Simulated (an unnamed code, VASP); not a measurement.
**Two plane-wave programs on ZrS**

Contents of POSCAR:

```
ZrS
1.0
    0.0000000000      2.6250000000      2.6250000000
    2.6250000000      0.0000000000      2.6250000000
    2.6250000000      2.6250000000      0.0000000000
Zr S
1 1
Direct
    0.0000000000      0.0000000000      0.0000000000
    0.5000000000      0.5000000000      0.5000000000
```

INCAR.step1

```
PREC = Accurate
ENCUT = 600
ISMEAR = 0
SIGMA = 0.1
LREAL = False
LASPH = True
NELM = 100
GGA = PE
ALGO = Normal
EDIFF = 1E-4
LWAVE = True
LCHARG = False
```

Contents of INCAR.step2:

```
PREC = Accurate
ENCUT = 600
EDIFF = 1E-6
ISMEAR = 0
SIGMA = 0.1
LREAL = False
LASPH = True
NELM = 100
ALGO = Normal
ISIF = 3
LWAVE = False
LCHARG = False
METAGGA = R2SCAN
LMIXTAU = True
IBRION = 2
NSW = 80
EDIFFG = -0.01
ISTART = 1
```

Contents of KPOINTS:

```
regular mesh
0
Gamma
  4 4 4
```

Input for the unnamed code:

```yaml
crystal:
  lattice:
    - [0.0, 2.625, 2.625]
    - [2.625, 0.0, 2.625]
    - [2.625, 2.625, 0.0]
  atoms:
    - { symbol: Zr, position: [0.0, 0.0, 0.0] }
    - { symbol: S, position: [0.5, 0.5, 0.5] }
basis:
  ecutwfc: 500
kpoints:
  mp_grid: { grid: [4, 4, 4] }
hamiltonian:
  xc: r2scan
scf:
  occupations: { method: gaussian, width: 0.1 }
output:
  forces: true
  stress: true
  eigenvalues: true
relax:
  adjacent_minimum: "off"
  f_tol: 0.01
  max_steps: 60
  cell: { stress_tol: 0.05 }
```

Alike in both runs: task relaxation of cell and atoms; functional r2SCAN; k mesh 4 × 4 × 4; occupations gaussian, width 0.1 eV; no spin polarisation.

```csv
,VASP,unnamed code
version,VASP 6.6.1,unnamed code
potentials or method,"VASP PAW PBE potentials, release 64 (Zr_sv, S), cutoff 600 eV","scalar-relativistic, plane waves, PAW"
valence electrons in the cell,18,18
```

|  | VASP | unnamed code | unnamed code less VASP |
| --- | --- | --- | --- |
| gap on the k mesh at the Fermi level, each at its own relaxed structure (eV) | none | none | - |
| relaxed volume (Å³/atom) | 17.77 | 17.77 | -0.003 |
| relaxed cell length with the largest relative difference (Å) | 3.690 | 3.690 | -0.0002 |

VASP's potentials were made for PBE, not for r2SCAN. A gap of «none» marks a metal or a gap that the smearing closes.

The k mesh is coarse, so the values compare programs but aren't converged. Noted on VASP's run: too few bands were computed for a metal, which may touch its energy and stress.

Cost of the runs:

|  | unnamed code | VASP |
| --- | --- | --- |
| wall time | 7.8 s | not given |
| run on | 1 thread | 1 core |
| processor | Arm Neoverse V1 | Intel Xeon 8259CL |
| launch command | `dft run input.yaml --threads 1 --pin off --max-ram 2560MiB --backend cpu --events-out ev --progress --plain --runs-dir out` | `mpirun -np 1 vasp_std > vasp.out` |

Each run was timed once on a host shared with other jobs, which can slow it. The unnamed code's time covers its whole relaxation, of 5 steps. The unnamed code was a development build. These times show the scale of the cost.

Follow-up:

There is a warning in the output of the VASP run above:

```
Your highest band is occupied at some k-points! Unless you are
performing a calculation for an insulator or semiconductor, without
unoccupied bands, you have included TOO FEW BANDS!! Please increase
the parameter NBANDS in file INCAR to ensure that the highest band
is unoccupied at all k-points. It is always recommended to include
a few unoccupied bands to accelerate the convergence of
molecular-dynamics runs (even for insulators or semiconductors),
since the presence of unoccupied bands improves wavefunction
prediction and helps to suppress 'band-crossings'.
```

With 13 bands the highest one wasn't always empty. A run without an empty band can't tell whether further states should be occupied, and if they should, its results are off.

So the calculation was run again with this line in the INCAR, all else as before:

```
NBANDS = 19
```

The warning no longer appears.

|  | first run | second run |
| --- | --- | --- |
| relaxed volume per atom (Å³) | 17.77 | 17.77 |
| relaxed length of the first cell vector (Å) | 3.690 | 3.690 |

Here the values hardly move, which could only be known by checking.

Both runs used VASP 6.6.1, the later one in a build with local bug fixes.
